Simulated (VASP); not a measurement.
**Mg2ZnO3: single point with LDA+U**

Crystal: Mg2ZnO3.

```xyz
6
Lattice="3.0330 0.0000 0.0000 -1.5165 2.6267 0.0000 0.0000 0.0000 7.4033" Properties=species:S:1:pos:R:3 pbc="T T T"
Mg    0.0000    1.7511    4.9291
Mg    1.5165    0.8755    2.4742
Zn    0.0000    0.0000    0.0000
O     0.0000    1.7511    1.2780
O     1.5165    0.8755    6.1254
O     0.0000    0.0000    3.7017
```

- Program: VASP 6.6.1
- Task: single point
- Functional: LDA
- Potentials or basis: VASP PAW LDA potentials, release 64 (Mg_sv, Zn, O)
- Cutoff: 600 eV
- k mesh: 12 × 12 × 4
- Occupations: gaussian, width 0.01 eV
- Spin: no spin polarisation
- Hubbard terms: Zn d U = 2.0 eV
- Dipole correction: no
- Further INCAR settings: ALGO = Normal; EDIFF = 1e-06; NBANDS = 34

- Pressure: -12.7 GPa
- Largest force: 0.360 eV/Å
- Band gap on the k mesh: 2.96 eV (least direct gap 3.07 eV)

Forces in eV/Å, atoms in the order of the input:
```
Mg   0.000  0.000  0.020
Mg   0.000  0.000 -0.020
Zn   0.000  0.000  0.000
O    0.000  0.000 -0.360
O    0.000  0.000  0.360
O    0.000  0.000  0.000
```

Stress tensor (GPa, compression positive):
```
-12.61   0.00   0.00
  0.00 -12.61   0.00
  0.00   0.00 -12.78
```

Levels at points of the mesh, in eV from the valence-band top:
| k point | band 23 | band 24 | band 25 | band 26 | band 27 | band 28 |
| --- | --- | --- | --- | --- | --- | --- |
| (0.00, 0.00, 0.00) | -0.33 | -0.11 | -0.11 | 2.96 | 6.34 | 6.60 |
| (0.50, 0.00, 0.00) | -1.06 | -0.84 | -0.41 | 6.38 | 7.44 | 8.52 |
| (0.00, 0.00, 0.50) | -0.62 | 0.00 | 0.00 | 4.05 | 5.25 | 6.85 |
| (0.50, 0.00, 0.50) | -1.25 | -0.32 | -0.28 | 6.61 | 6.69 | 8.96 |

Eigenvalues of the final occupation matrices:
| site | spin | trace | eigenvalues |
| --- | --- | --- | --- |
| site 3 d | 1 | 4.98 | 0.98 0.98 0.98 1.01 1.01 |
| site 3 d | 2 | 4.98 | 0.98 0.98 0.98 1.01 1.01 |

Wall time 2.3 min on 1 thread of Intel(R) Xeon(R) Platinum 8259CL CPU @ 2.50GHz (Skylake/Cascade Lake) (shared host), peak memory 0.26 GiB.

Caveat: the cutoff is under 1.25 times the usual one of these potentials, so pressure, stress and relaxed cells hold a basis-set (Pulay) error; the cell stands under tension. A k mesh can miss the band edges.

Follow-up:

There is a fault in the input of the VASP run above. ENCUT = 600 eV leaves little margin over the default cutoff (ENMAX) of the Mg_sv potential. An incomplete basis shows most in the stress, where it acts as a false pressure (Pulay stress), and so also in a relaxed cell. The usual choice for stresses is about 1.3 times the largest ENMAX.

The run was repeated with this line in the INCAR, and nothing else changed:

```
ENCUT = 650
```

|  | first run | second run |
| --- | --- | --- |
| pressure (GPa) | -12.67 | -12.92 |
| gap on the k mesh (eV) | 2.96 | 2.96 |
| largest force on an atom (eV/Å) | 0.360 | 0.357 |

With the change the pressure falls by 0.25 GPa. As far as this setting goes, the second run's values are the better ones. The other settings and the input cell are as before, and weren't tested.

Both runs used VASP 6.6.1, the later one in a build with local bug fixes that don't change this comparison. The second took 162 s on one core of an Intel Xeon Platinum 8375C, on a shared host.

Launch command:

```sh
cat potpaw_LDA.64/Mg_sv/POTCAR potpaw_LDA.64/Zn/POTCAR potpaw_LDA.64/O/POTCAR > POTCAR
mpirun -np 1 vasp_std > vasp.out
```
